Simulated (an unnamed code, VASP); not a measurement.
## Cross-check of W2CF2 between VASP and the unnamed code

One calculation is typed for both programs; each brings its own data sets. How far apart do they land? The cell is taken from a series of runs on this material, whose earlier steps may have relaxed, scaled, displaced or heated it; both programs get it as it stands.

Main program and level: unnamed code; plane waves, with VASP 6.6.1 beside it; PBE.

## 1. Starting point

The cell holds 5 atoms: 1 C, 2 W and 2 F. Its edges and angles: a = 2.847 Å, b = 2.847 Å, c = 35.652 Å, α = 90.0°, β = 90.0°, γ = 120.0°. Vacuum lies along c.

## 2. The unnamed code: zone-centre phonons, PBE

The unnamed code runs on its PAW soft_1 files.

Second derivatives magnify differences that forces hide, and they need a tight electronic threshold.

Contents of input.yaml:

```yaml
crystal:
  lattice:
    - [2.8473259017, 0.0, 0.0]
    - [-1.4236629509, 2.4658565637, 0.0]
    - [0.0, 0.0, 35.6515995878]
  atoms:
    - { symbol: C, position: [0.0, 0.0, 0.2804923234] }
    - { symbol: W, position: [0.3333333333, 0.6666666667, 0.3195454898] }
    - { symbol: W, position: [0.6666666667, 0.3333333333, 0.241439157] }
    - { symbol: F, position: [0.6666666667, 0.3333333333, 0.3638973824] }
    - { symbol: F, position: [0.3333333333, 0.6666666667, 0.1970872644] }
  periodic: [true, true, false]
kpoints:
  mp_grid: { grid: [18, 18, 1] }
hamiltonian:
  xc: pbe
  pseudopotentials: { kind: paw, paw: { folder: soft_1 } }
scf:
  occupations: { method: methfessel_paxton, width: 0.2 }
output:
  eigenvalues: true
phonons:
  method: dfpt
```

Command:

```
> dft run input.yaml --threads 4 --pin off --max-ram 16384MiB --backend cpu --events-out ev --progress --plain --runs-dir out
```

Numbers of over 12 decimals in the logs are rounded to 6 here.

Log:

```text
Warning: crystal.symmetry: narrowed to the stabiliser of the run's FFT grids — unitary ops 12 → 6. A phonons.method: dfpt run fills in the rows of the dynamical matrix that it does not solve by its symmetry operations, which is exact only for operations that map its FFT grids onto themselves: filled in by any other, the frequencies could depend on the order in which like atoms are typed, or, by more than the grids' own error, on where the crystal sits among the grids' points. Excluded: 6 operations. The run can therefore solve more perturbations, solve them on more k-points, or both, and cost more. [rest of the remark cut]
Engine: dft, aarch64-unknown-linux-gnu
Pseudopotentials: kind: paw
Pseudopotential: C, paw, valence charge 4, recommended cutoff 420 eV (normal), soft_1/C.paw
Pseudopotential: W, paw, valence charge 14, recommended cutoff 420 eV (normal), soft_1/W.paw
Pseudopotential: F, paw, valence charge 7, recommended cutoff 420 eV (normal), soft_1/F.paw
Functional definition: PBE
  parameter kappa = 0.804
  parameter beta = 0.066725
  exchange = pbe_x(kappa = kappa, mu = beta*pi^2/3)
  correlation = pbe_c(beta = beta)
Crystal: 5 atoms, lattice volume = 250.313 Å³
Basis set: ecut = 420 eV, 4919 PW (Γ), exchange–correlation on 40×40×480 points (8 copies of the dense FFT grid, shifted against one another)
Bands: 28, of which v1, the nominal top of the filled ones, is band 23 counted from 1 (22 counted from 0)
Symmetry: 12 space group operations
k-points: 91 of 324 (irreducible under 2 space group operations, time reversal used)
Non-local potential: C, projectors of the file, l = 0: 2, l = 1: 2, l = 2: 1
Non-local potential: W, projectors of the file, l = 0: 3, l = 1: 2, l = 2: 2, l = 3: 1
Non-local potential: F, projectors of the file, l = 0: 2, l = 1: 2, l = 2: 1
PAW form: soft (Blöchl's): semilocal exchange-correlation on the pseudo side does not see the compensation charge
PAW one-centre angular grid: C, 110 points (default); XC on 64 Gauss nodes
PAW one-centre angular grid: W, 590 points (default); XC on 64 Gauss nodes
PAW one-centre angular grid: F, 110 points (default); XC on 64 Gauss nodes
Initial density: superposition of atomic densities (neutral atoms: chi_scale 0, normalization atom)
Initial wavefunctions: pseudopotential atomic-orbital guess
Functional: x = pbe(κ = 0.804, μ = 0.219515), c = pbe(β = 0.066725)
SCF iter   1: F=—  HF=-22640.739913 eV  |F-HF|=—  |Δ(HF+E_count)|=         —  Δρ=6.18e-2  dr2=1.46e1  ethr=3.10e-3  ⟨swp⟩=12.2  Hψ=18965  notcnv=0
preconditioner: auto → LDOS  [metal: Δε(μ)=0.029 eV  Ē_g=11.288 eV  σ=0.200 eV  W_gap=0.12  n_scr=22 (ndim 8)  ℏωp=12.9 eV  f_vac=0.758  D(μ)=3.74/eV (n_scr^D=18)  β→1.0]
SCF iter   2: F=—  HF=-22637.534335 eV  |F-HF|=—  |Δ(HF+E_count)|=    3.21e0  S|Δr|=    0.00e0  Δρ=3.12e-2  dr2=1.29e0  ethr=3.10e-3  ⟨swp⟩=11.6  Hψ=31438  notcnv=0
automatic band count: the SCF goes on with 33 bands, as 28 were too few: they end inside the smearing window of the response
SCF iter   3: F=—  HF=-22637.424418 eV  |F-HF|=—  |Δ(HF+E_count)|=   1.10e-1  S|Δr|=    0.00e0  Δρ=1.39e-2  dr2=5.09e-1  ethr=2.81e-3  ⟨swp⟩=3.7  Hψ=7904  notcnv=0  defer=265
SCF iter   4: F=—  HF=-22637.300229 eV  |F-HF|=—  |Δ(HF+E_count)|=   1.24e-1  S|Δr|=    0.00e0  Δρ=2.69e-3  dr2=1.23e-2  ethr=1.11e-3  ⟨swp⟩=3.2  Hψ=6402  notcnv=0  defer=265
SCF iter   5: F=—  HF=-22637.300685 eV  |F-HF|=—  |Δ(HF+E_count)|=   4.56e-4  S|Δr|=    0.00e0  Δρ=5.88e-4  dr2=7.37e-4  ethr=2.67e-5  ⟨swp⟩=3.2  Hψ=6823  notcnv=0  defer=266
SCF iter   6: F=—  HF=-22637.300692 eV  |F-HF|=—  |Δ(HF+E_count)|=   6.75e-6  S|Δr|=    0.00e0  Δρ=1.88e-4  dr2=1.17e-4  ethr=1.60e-6  ⟨swp⟩=3.5  Hψ=6234  notcnv=0  defer=266
SCF iter   7: F=—  HF=-22637.300719 eV  |F-HF|=—  |Δ(HF+E_count)|=   2.73e-5  S|Δr|=    0.00e0  Δρ=5.58e-5  dr2=1.56e-5  ethr=2.54e-7  ⟨swp⟩=3.5  Hψ=5328  notcnv=0  defer=266
SCF iter   8: F=—  HF=-22637.300720 eV  |F-HF|=—  |Δ(HF+E_count)|=   5.14e-7  S|Δr|=    0.00e0  Δρ=2.32e-5  dr2=1.69e-6  ethr=3.39e-8  ⟨swp⟩=3.5  Hψ=5906  notcnv=0  defer=266
SCF iter   9: F=—  HF=-22637.300816 eV  |F-HF|=—  |Δ(HF+E_count)|=   9.67e-5  S|Δr|=    0.00e0  Δρ=4.99e-6  dr2=6.76e-8  ethr=3.67e-9  ⟨swp⟩=3.4  Hψ=5911  notcnv=0  defer=266
SCF iter  10: F=—  HF=-22637.300817 eV  |F-HF|=—  |Δ(HF+E_count)|=   4.95e-7  S|Δr|=    0.00e0  Δρ=1.53e-6  dr2=4.29e-9  ethr=1.47e-10  ⟨swp⟩=3.8  Hψ=6621  notcnv=0  defer=266
SCF iter  11: F=—  HF=-22637.300817 eV  |F-HF|=—  |Δ(HF+E_count)|=   5.86e-8  S|Δr|=    0.00e0  Δρ=3.48e-7  dr2=2.13e-10  ethr=9.32e-12  ⟨swp⟩=3.6  Hψ=6493  notcnv=0  defer=266
SCF iter  12: F=-22637.300817 eV  HF=-22637.300817 eV  |F-HF|=4.37e-11  |Δ(HF+E_count)|=   6.13e-9  S|Δr|=    0.00e0  Δρ=5.84e-8  dr2=5.61e-12  ethr=1.00e-12  ⟨swp⟩=27.5  Hψ=36653  notcnv=0
SCF 1 converged in 12 iterations: F = -22637.300817 eV  dr2 = 5.61e-12
  greatest PAW one-centre occupation: 0.999 electrons in one spin orbital (limit 2), on the W atom at site 2 (counted from 0), in its partial waves of l = 0
DFPT response loops at Γ: preconditioner auto → none (partly filled bands, converged f_vac=0.763); β = 0.50; Broyden in place of MSR1
SCF converged after 12 iterations
Stability not checked: this state was not tested for a lower state beside it, because cold or Methfessel-Paxton smearing, or corrected tetrahedra, fill the levels in a way that the test cannot read (fill_not_monotonic; see scf.lower_state_search)
Free energy (F): -22637.300817 eV
Harris-Foulkes:  -22637.300817 eV  (|F-HF|=4.37e-11)
Internal energy: -22637.290318 eV  (E = F + TS)
E sigma→0 (E₀):  -22637.298192 eV
Entropy (-TS):   -0.010499 eV (-2.100 meV/atom)
Fermi energy:    -5.684066 eV
--- Per-component energies (eV) ---
  E_band       = -1285.247028
  E_kinetic    = 1327.263002
  E_local      = -181981.441798  (includes V_loc(G=0)·N_el)
  E_nonlocal   = 147.320138
  E_hartree    = 90207.264910
  E_xc         = -735.564479
  E_vxc        = -717.288192  (∫ρ·V_xc dr)
  E_paw        = -17664.045508  (= ΣΔE_a)
  E_vpaw       = -475.631855  (= ΣTr[D̂ρ^β])
  E_aug_tail   = 0.001744  (compensation charges beyond the density's cutoff)
  E_ewald      = 86061.911672
  E_smearing   = -0.010499  (= −TS)
  E_closure    = -0.000000  (closes the sum)
  Σ components = -22637.300817   (vs F -22637.300817, Δ=0.00e0)
--- Band table (eV; the first three rows and the last of 91) ---
  k-point 0: bands = [... 19 lower, -9.0909, -9.0909, -7.0871, -7.0871, -5.3996, -5.0510, -5.0510, -4.6851, ... 6 higher]
  k-point 1: bands = [... 19 lower, -9.1148, -9.0998, -7.2318, -6.9905, -5.3843, -5.2605, -5.1336, -4.7068, ... 6 higher]
  k-point 2: bands = [... 19 lower, -9.1247, -9.0309, -7.5488, -6.7016, -5.7345, -5.3771, -5.1998, -4.6259, ... 6 higher]
  k-point 90: bands = [... 19 lower, -11.2739, -7.7340, -6.7388, -6.3378, -5.8503, -4.1208, -3.5097, -1.7665, ... 6 higher]
  ° read free of the cell's end (the report's vacuum.weakly_bound_levels)
--- Phonons (Γ-DFPT): 10 representative perturbations + reference, on 91 of 324 k-points (Σ response iterations 55) ---
  ASR residual: 4.275e-5 → 0.000e0 eV/Å²; symmetrization residual: 1.827e-5 eV/Å²
  The last average, over the group as it would stand without the narrowing to the FFT grids, took up to 1.218e-6 eV/Å² of the zone centre's force constants
  ASR residual per site (eV/Å²): 2.84e-5 4.24e-5 4.28e-5 2.77e-5 1.69e-5
  Γ frequencies (cm⁻¹): -79.69 -79.69 0.00 0.00 0.00 76.26 76.26 101.16 101.16 147.08 439.18 446.91 515.05 515.05 700.55
  non-analytic LO–TO correction: not included (Born effective charges unavailable; polar crystals: no LO–TO splitting at Γ)
```

Run time: 7.5 min. Hardware: 4 threads of Arm Neoverse N1, shared host; peak memory 2.2 GiB.

## 3. VASP: zone-centre phonons, PBE

The same cell, functional, mesh and smearing now go to VASP, with its own data sets.

Lines of VASP's logs that name or quote its potential files are left out.

Contents of INCAR:

```
SYSTEM = W2CF2
PREC = Accurate
ENCUT = 600
EDIFF = 1E-08
NELM = 120
ISMEAR = 1
SIGMA = 0.2
LREAL = .FALSE.
ALGO = Normal
GGA = PE
NBANDS = 21
LASPH = .TRUE.
LORBIT = 11
LWAVE = .FALSE.
LCHARG = .FALSE.
ISIF = 2
LDIPOL = .TRUE.
IDIPOL = 3
DIPOL = 0.5 0.5 0.28
LVHAR = .TRUE.
IBRION = 8
GGA_COMPAT = .FALSE.
NELMDL = -8
KPAR = 2
```

Contents of POSCAR:

```
W2CF2
1.0
    2.8473259017      0.0000000000      0.0000000000
   -1.4236629509      2.4658565637      0.0000000000
    0.0000000000      0.0000000000     35.6515995878
C W F
1 2 2
Direct
    0.0000000000      0.0000000000      0.2804923234
    0.3333333333      0.6666666667      0.3195454898
    0.6666666667      0.3333333333      0.2414391570
    0.6666666667      0.3333333333      0.3638973824
    0.3333333333      0.6666666667      0.1970872644
```

Contents of KPOINTS:

```
Automatic mesh
0
Gamma
18 18 1
0 0 0
```

PAW data sets: C, W and F (PBE family, release 64).

Command:

```
> mpirun -np 2 vasp_std
```

Log:

```text
[banner, memory and clock lines left out]
running    2 mpi-ranks, on    1 nodes
 distrk:  each k-point on    1 cores,    2 groups
 distr:  one band on    1 cores,    1 groups

 POSCAR found type information on POSCAR C W F
 POSCAR found :  3 types and       5 ions
 LDA part: xc-table for (Slater+PW92), standard interpolation
 POSCAR, INCAR and KPOINTS ok, starting setup
 FFT: planning ... GRIDC
 FFT: planning ... GRID_SOFT
 FFT: planning ... GRID
 WAVECAR not read
 entering main loop
       N       E                     dE             d eps       ncg     rms          rms(c)
DAV:   1     0.296995785349E+03    0.29700E+03   -0.12425E+04  1562   0.122E+03
DAV:   2    -0.919037003957E+01   -0.30619E+03   -0.29317E+03  2356   0.288E+02
DAV:   3    -0.472127879079E+02   -0.38022E+02   -0.37243E+02  1920   0.118E+02
DAV:   4    -0.483535051547E+02   -0.11407E+01   -0.10964E+01  2212   0.216E+01
DAV:   5    -0.483841391518E+02   -0.30634E-01   -0.28436E-01  2012   0.265E+00
DAV:   6    -0.483850775983E+02   -0.93845E-03   -0.93503E-03  2238   0.430E-01
DAV:   7    -0.483851039555E+02   -0.26357E-04   -0.26354E-04  2075   0.641E-02
DAV:   8    -0.483851052040E+02   -0.12484E-05   -0.12481E-05  2257   0.115E-02    0.399E+01
DAV:   9    -0.424485537411E+02    0.59366E+01   -0.32588E+01  1922   0.324E+01    0.142E+01
DAV:  10    -0.422626034565E+02    0.18595E+00   -0.22408E+00  1784   0.119E+01    0.818E+00
DAV:  11    -0.422208956952E+02    0.41708E-01   -0.25276E-01  2152   0.452E+00    0.114E+00
DAV:  12    -0.422085117604E+02    0.12384E-01   -0.51649E-02  2133   0.162E+00    0.227E-01
DAV:  13    -0.422082181158E+02    0.29364E-03   -0.60651E-03  1960   0.503E-01    0.147E-01
DAV:  14    -0.422081700059E+02    0.48110E-04   -0.66439E-04  2107   0.181E-01    0.488E-02
[...]
DAV:  23    -0.422082650223E+02   -0.12610E-05   -0.28059E-08  1508   0.533E-04    0.301E-04
DAV:  24    -0.422082655068E+02   -0.48447E-06   -0.37494E-09  1243   0.386E-04    0.224E-04
DAV:  25    -0.422082655951E+02   -0.88319E-07   -0.31202E-09  1237   0.222E-04    0.903E-05
DAV:  26    -0.422082656808E+02   -0.85640E-07   -0.51137E-10  1027   0.162E-04    0.330E-05
DAV:  27    -0.422082657603E+02   -0.79515E-07   -0.14521E-09  1092   0.155E-04    0.562E-05
DAV:  28    -0.422082657797E+02   -0.19443E-07   -0.21991E-10  1067   0.112E-04    0.332E-05
DAV:  29    -0.422082657901E+02   -0.10385E-07   -0.11993E-10  1032   0.767E-05    0.240E-05
DAV:  30    -0.422082657949E+02   -0.47817E-08   -0.12744E-11  1022   0.543E-05
   1 F= -.42208266E+02 E0= -.42204570E+02  d E =-.110870E-01
 Linear response reoptimize wavefunctions to high precision
DAV:   1    -0.422082657977E+02   -0.28106E-08    0.26187E-11  1077   0.425E-05
DAV:   2    -0.422082657977E+02    0.50932E-10    0.86638E-11   967   0.193E-05
 Linear response DOF=           6
 Linear response progress:
  Degree of freedom:   1/  6
       N       E                     dE             d eps       ncg     rms          rms(c)
RMM:   1    -0.118623676299E+00   -0.11862E+00    0.50021E-02  8573   0.160E+00
RMM:   2    -0.119405232958E+00   -0.78156E-03   -0.44736E-03  5994   0.390E-01    0.257E-01
RMM:   3    -0.119544847325E+00   -0.13961E-03   -0.11123E-03  5831   0.165E-01    0.133E-01
RMM:   4    -0.120735985545E+00   -0.11911E-02   -0.98195E-04  5830   0.148E-01    0.249E-02
RMM:   5    -0.120597696389E+00    0.13829E-03   -0.43445E-05  6348   0.343E-02    0.324E-03
RMM:   6    -0.120623609704E+00   -0.25913E-04   -0.38482E-06  6649   0.711E-03    0.148E-03
RMM:   7    -0.120611637768E+00    0.11972E-04   -0.59984E-07  6592   0.245E-03    0.407E-04
RMM:   8    -0.120613787043E+00   -0.21493E-05   -0.50387E-08  6841   0.696E-04    0.125E-04
RMM:   9    -0.120614000289E+00   -0.21325E-06   -0.50364E-08  7045   0.240E-04    0.515E-05
RMM:  10    -0.120613730558E+00    0.26973E-06   -0.93377E-09  6873   0.961E-05    0.890E-06
RMM:  11    -0.120613753824E+00   -0.23266E-07   -0.65937E-08  7033   0.360E-05    0.438E-06
RMM:  12    -0.120613771623E+00   -0.17799E-07    0.29840E-10  6804   0.215E-05    0.122E-06
RMM:  13    -0.120613767727E+00    0.38964E-08    0.13702E-08  5799   0.170E-05    0.631E-07
 first order change of Fermi-energy  -0.43731E-02
[...]
RMM:   6    -0.145439014818E+00   -0.10833E-03   -0.35371E-04  2566   0.991E-02    0.364E-02
RMM:   7    -0.145251026710E+00    0.18799E-03   -0.57623E-05  2511   0.387E-02    0.375E-03
RMM:   8    -0.145223871034E+00    0.27156E-04   -0.45802E-06  2710   0.753E-03    0.208E-03
RMM:   9    -0.145236636662E+00   -0.12766E-04   -0.15931E-06  2589   0.350E-03    0.133E-03
RMM:  10    -0.145245469476E+00   -0.88328E-05   -0.75141E-07  2692   0.211E-03    0.788E-04
RMM:  11    -0.145260230533E+00   -0.14761E-04   -0.90565E-07  2778   0.273E-03    0.267E-04
RMM:  12    -0.145262664629E+00   -0.24341E-05    0.17255E-07  2728   0.703E-04    0.160E-04
RMM:  13    -0.145265757106E+00   -0.30925E-05   -0.24928E-07  2799   0.740E-04    0.922E-05
RMM:  14    -0.145267550368E+00   -0.17933E-05   -0.19897E-07  2794   0.442E-04    0.611E-05
RMM:  15    -0.145268489309E+00   -0.93894E-06   -0.16615E-07  2781   0.308E-04    0.215E-05
RMM:  16    -0.145268640142E+00   -0.15083E-06   -0.81337E-08  2717   0.131E-04    0.142E-05
[...]
first order change of Fermi-energy  -0.48984E-04
 force on displaced ion       2 direction 1 :  -3.267   0.006   0.003
 Linear response progress:
  Degree of freedom:   4/  6
       N       E                     dE             d eps       ncg     rms          rms(c)
RMM:   1    -0.400964177126E+00   -0.40096E+00   -0.17711E+00  4502   0.392E+00
RMM:   2    -0.207077701412E+00    0.19389E+00   -0.21279E-01  2464   0.133E+00    0.992E-01
RMM:   3    -0.888982036765E+00   -0.68190E+00   -0.66758E-01  3301   0.232E+00    0.475E+00
[... 18 lines left out ...]
RMM:  22    -0.152453792518E+00    0.73955E-07    0.21079E-07  2556   0.307E-05    0.125E-06
RMM:  23    -0.152453767542E+00    0.24976E-07    0.25103E-07  2415   0.261E-05    0.431E-07
RMM:  24    -0.152453777394E+00   -0.98516E-08    0.94122E-08  2356   0.219E-05    0.446E-07
 first order change of Fermi-energy   0.36443E+01
 force on displaced ion       2 direction 3 :  -0.000  -0.000 -20.815
 Linear response progress:
  Degree of freedom:   5/  6
       N       E                     dE             d eps       ncg     rms          rms(c)
RMM:   1    -0.523616098238E+00   -0.52362E+00    0.68537E-01 13643   0.472E+00
RMM:   2    -0.518924918547E+00    0.46912E-02   -0.98327E-03 10445   0.732E-01    0.135E-01
RMM:   3    -0.520228207351E+00   -0.13033E-02   -0.82974E-04 11671   0.158E-01    0.785E-02
[... 3 lines left out ...]
RMM:   7    -0.521692181309E+00    0.46633E-04   -0.65010E-07 10915   0.565E-03    0.619E-04
RMM:   8    -0.521691968814E+00    0.21249E-06   -0.10513E-07 12456   0.127E-03    0.361E-04
RMM:   9    -0.521693227442E+00   -0.12586E-05    0.78629E-08 11693   0.482E-04    0.110E-04
RMM:  10    -0.521693039101E+00    0.18834E-06    0.14143E-08 13217   0.141E-04    0.350E-05
RMM:  11    -0.521693321624E+00   -0.28252E-06    0.20254E-08 12022   0.689E-05    0.158E-05
RMM:  12    -0.521693448038E+00   -0.12641E-06    0.76026E-09 13040   0.387E-05    0.390E-06
RMM:  13    -0.521693423321E+00    0.24717E-07    0.85012E-09 12290   0.273E-05    0.801E-07
RMM:  14    -0.521693425807E+00   -0.24856E-08   -0.27784E-09 11254   0.231E-05    0.352E-07
 first order change of Fermi-energy   0.46464E-05
 force on displaced ion       4 direction 1 :  -0.521  -0.001   0.002
 Linear response progress:
  Degree of freedom:   6/  6
       N       E                     dE             d eps       ncg     rms          rms(c)
RMM:   1    -0.963978320517E+00   -0.96398E+00   -0.15970E+00  4614   0.674E+00
RMM:   2    -0.642334160441E+00    0.32164E+00   -0.51400E-01  2481   0.204E+00    0.957E-01
RMM:   3    -0.117521162160E+01   -0.53288E+00   -0.27088E-01  3032   0.215E+00    0.435E+00
RMM:   4    -0.571336866162E+00    0.60387E+00   -0.20137E-01  2857   0.165E+00    0.218E-01
RMM:   5    -0.572465413242E+00   -0.11285E-02   -0.36196E-03  2564   0.335E-01    0.135E-01
RMM:   6    -0.572418929421E+00    0.46484E-04   -0.10571E-03  2723   0.115E-01    0.282E-02
RMM:   7    -0.572426458708E+00   -0.75293E-05   -0.71040E-06  2618   0.329E-02    0.128E-02
RMM:   8    -0.572439302043E+00   -0.12843E-04   -0.34568E-05  2744   0.142E-02    0.327E-03
RMM:   9    -0.572429806420E+00    0.94956E-05    0.31991E-06  2653   0.423E-03    0.250E-03
RMM:  10    -0.572430754304E+00   -0.94788E-06    0.39572E-06  2676   0.505E-03    0.104E-03
RMM:  11    -0.572435606370E+00   -0.48521E-05    0.57598E-07  2753   0.174E-03    0.609E-04
RMM:  12    -0.572444754112E+00   -0.91477E-05    0.10602E-06  2853   0.342E-03    0.266E-04
RMM:  13    -0.572448402451E+00   -0.36483E-05    0.69560E-07  2773   0.115E-03    0.172E-04
RMM:  14    -0.572450646543E+00   -0.22441E-05    0.12935E-06  2788   0.890E-04    0.703E-05
[...]
RMM:  19    -0.572451573026E+00    0.27442E-06    0.85442E-07  2705   0.762E-05    0.635E-06
RMM:  20    -0.572451419128E+00    0.15390E-06    0.10885E-06  2747   0.438E-05    0.409E-06
RMM:  21    -0.572451242731E+00    0.17640E-06    0.91575E-07  2593   0.426E-05    0.196E-06
RMM:  22    -0.572451159905E+00    0.82826E-07    0.91828E-07  2414   0.268E-05    0.725E-07
RMM:  23    -0.572451117053E+00    0.42852E-07    0.93119E-07  2360   0.215E-05    0.586E-07
RMM:  24    -0.572451099095E+00    0.17957E-07    0.93232E-07  2233   0.200E-05    0.238E-07
RMM:  25    -0.572451094743E+00    0.43529E-08    0.91901E-07  1862   0.187E-05    0.116E-07
RMM:  26    -0.572451094257E+00    0.48565E-09    0.91660E-07  1592   0.184E-05    0.639E-08
 first order change of Fermi-energy  -0.36451E+01
 force on displaced ion       4 direction 3 :   0.000   0.000 -22.312
 Linear response finished
```

## A fault in the set-up: the dipole correction in a response run

The input of VASP's phonon run in step 3 combines linear response (IBRION = 8) with the dipole correction (LDIPOL). VASP doesn't warn of that, but in this version the combination can spoil the modes that move atoms along the normal. The modes show it: a free slab can be moved in any direction at no cost, so three of them must be zero, yet only two lie within 10 cm⁻¹ of zero.

The rerun leaves the dipole correction out. Changes to INCAR:

```diff
-LDIPOL = .TRUE.
-IDIPOL = 3
-DIPOL = 0.5 0.5 0.28
-LVHAR = .TRUE.
-KPAR = 2
+KPAR = 16
```

KPAR shares the k points among the ranks. The runs side by side:

| run | LDIPOL |
| --- | --- |
| first run | on |
| rerun | off |
| finite displacements | on |

The modes in cm⁻¹, with imaginary ones negative and each column sorted, so that a row need not be the same vibration throughout:

| no. | first run | rerun | finite displacements | unnamed code, unchanged |
| --- | --- | --- | --- | --- |
| 1 | -160.1 | -79.5 | -78.7 | -79.7 |
| 2 | -79.5 | -79.5 | -78.7 | -79.7 |
| 3 | -79.5 | -0.2 | -0.1 | 0.0 |
| 4 | 1.3 | 1.3 | 0.7 | 0.0 |
| 5 | 1.3 | 1.3 | 0.7 | 0.0 |
| 6 | 76.9 | 76.9 | 78.2 | 76.3 |
| 7 | 76.9 | 76.9 | 78.2 | 76.3 |
| 8 | 100.4 | 100.4 | 102.0 | 101.2 |
| 9 | 100.4 | 100.4 | 102.0 | 101.2 |
| 10 | 149.4 | 148.1 | 148.0 | 147.1 |
| 11 | 440.6 | 438.3 | 438.9 | 439.2 |
| 12 | 522.1 | 470.0 | 447.1 | 446.9 |
| 13 | 522.1 | 522.1 | 521.4 | 515.0 |
| 14 | 610.8 | 522.1 | 521.4 | 515.0 |
| 15 | 710.9 | 710.3 | 712.8 | 700.5 |

Finite displacements (IBRION = 6) are an independent check, and do work with the dipole correction. Row by row, the rerun and that check differ most at no. 12 (470.0 against 447.1 cm⁻¹). Where the two methods differ, the frequency stays in doubt. The first run was on 2 MPI ranks of Intel Xeon Platinum 8375C at 2.90GHz (Ice Lake), shared host. The new runs used another build of VASP 6.6.1, on 16 MPI ranks of AMD EPYC (Zen 3) in a virtual machine, shared host.

Row by row, the first run and the rerun differ most at no. 1 (-160.1 against -79.5 cm⁻¹), no. 3 (-79.5 against -0.2 cm⁻¹) and no. 14 (610.8 against 522.1 cm⁻¹). Row by row, the rerun and the unnamed code differ most at no. 12 (470.0 against 446.9 cm⁻¹). These values supersede the first ones. Other numbers and conclusions above still rest on the first settings, and may be off too.

(Part 1 of 2 ends here.)

[Lines on the potential files, build, host, timing and source positions are cut from VASP's logs without a mark.]

[Logs are printed without paths, hosts, clocks, repeated set-up lines and the standing remarks that a program may print on its own settings, such as how far it seeks lower states.]

[Hosts, paths, dates, database ids (printed as entryN), source tags and the programs' standing remarks are cut or masked in the printed files.]

[VASP runs that did not converge can be left out without a line of their own.]
